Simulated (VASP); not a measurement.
SbW2: relaxation of cell and atoms with AM05

SbW2:

```
Sb W
1.0
     0.00000    3.13301    3.13301
     3.13301    0.00000    3.13301
     3.13301    3.13301    0.00000
Sb W
1 2
Direct
  0.50000 0.50000 0.50000
  0.25000 0.25000 0.25000
  0.75000 0.75000 0.75000
```

The cell was built by a generator and needn't be a form met in nature.

* Program: VASP 6.6.1
* Task: relaxation of cell and atoms
* Functional: AM05
* Potentials or basis: VASP PAW PBE potentials, release 64 (Sb, W_sv)
* Cutoff: 600 eV
* k mesh: 7 × 7 × 7
* Occupations: fermi-dirac, width 0.05 eV
* Spin: no spin polarisation
* Further INCAR settings: ALGO = Fast; EDIFF = 1e-06; IBRION = 2; EDIFFG = -0.02; NSW = 60; ISIF = 3

```
Relaxed volume                         : 19.81 Å³/atom
Relaxed cell                           : a = 4.380 Å, b = 4.380 Å, c = 4.380 Å, α = 60.00°, β = 60.00°, γ = 60.00°
Space group after relaxing (to 0.05 Å) : Fm-3m (No. 225)
Energy gained by relaxing              : 13.8 meV/atom
Ionic steps                            : 3
Pressure after relaxing                : -0.1 GPa
```

Step by step:
| step | energy change (eV) | largest force (eV/Å) | pressure (GPa) | volume (Å³) |
| --- | --- | --- | --- | --- |
| 1 | 0.0000 | 0.0000 | -6.09 | 61.51 |
| 2 | 0.1964 | 0.0000 | 18.16 | 54.83 |
| 3 | -0.0414 | 0.0000 | -0.12 | 59.43 |

Final structure:
```yaml
crystal:
  lattice:
    - [0.00000, 3.09738, 3.09738]
    - [3.09738, 0.00000, 3.09738]
    - [3.09738, 3.09738, 0.00000]
  atoms:
    - { symbol: Sb, position: [0.50000, 0.50000, 0.50000] }
    - { symbol: W, position: [0.25000, 0.25000, 0.25000] }
    - { symbol: W, position: [0.75000, 0.75000, 0.75000] }
```

Levels at points of the mesh, in eV from the Fermi level:
```
           k point  band 14  band 15  band 16  band 17  band 18  band 19  band 20
(0.00, 0.00, 0.00)    -3.16     0.96     1.75     1.76     1.76     3.73     3.73
```

Run time: 58 s on 1 thread of Intel(R) Xeon(R) 6975P-C (Granite Rapids), on a shared host, peak memory 0.22 GiB.

Caveat: the bands computed are all filled at some k points, so no gap is given; the PAW data sets were made with another functional, which shifts forces and pressure a little. The run has no spin-orbit coupling, so splittings on Sb, W are missing.

Refining the calculation:

The output of the VASP run above holds a warning:

```
Your highest band is occupied at some k-points! Unless you are
performing a calculation for an insulator or semiconductor, without
unoccupied bands, you have included TOO FEW BANDS!! Please increase
the parameter NBANDS in file INCAR to ensure that the highest band
is unoccupied at all k-points. It is always recommended to include
a few unoccupied bands to accelerate the convergence of
molecular-dynamics runs (even for insulators or semiconductors),
since the presence of unoccupied bands improves wavefunction
prediction and helps to suppress 'band-crossings'.
```

With 20 bands the highest one wasn't always empty. A run without an empty band can't tell whether further states should be occupied, and if they should, its results are off.

So the calculation was run again with this line in the INCAR, all else as before:

```
NBANDS = 28
```

The warning no longer appears.

|  | first run | second run |
| --- | --- | --- |
| relaxed volume per atom (Å³) | 19.81 | 19.80 |
| relaxed length of the first cell vector (Å) | 4.380 | 4.380 |

Here the values hardly move, which could only be known by checking.

Both runs used VASP 6.6.1, the later one in a build with local bug fixes. The second took 69 s on one core of an Intel Xeon 6975P-C, on a shared host.

The run was started with:

```sh
cat potpaw_PBE.64/Sb/POTCAR potpaw_PBE.64/W_sv/POTCAR > POTCAR
mpirun -np 1 vasp_std > vasp.out
```
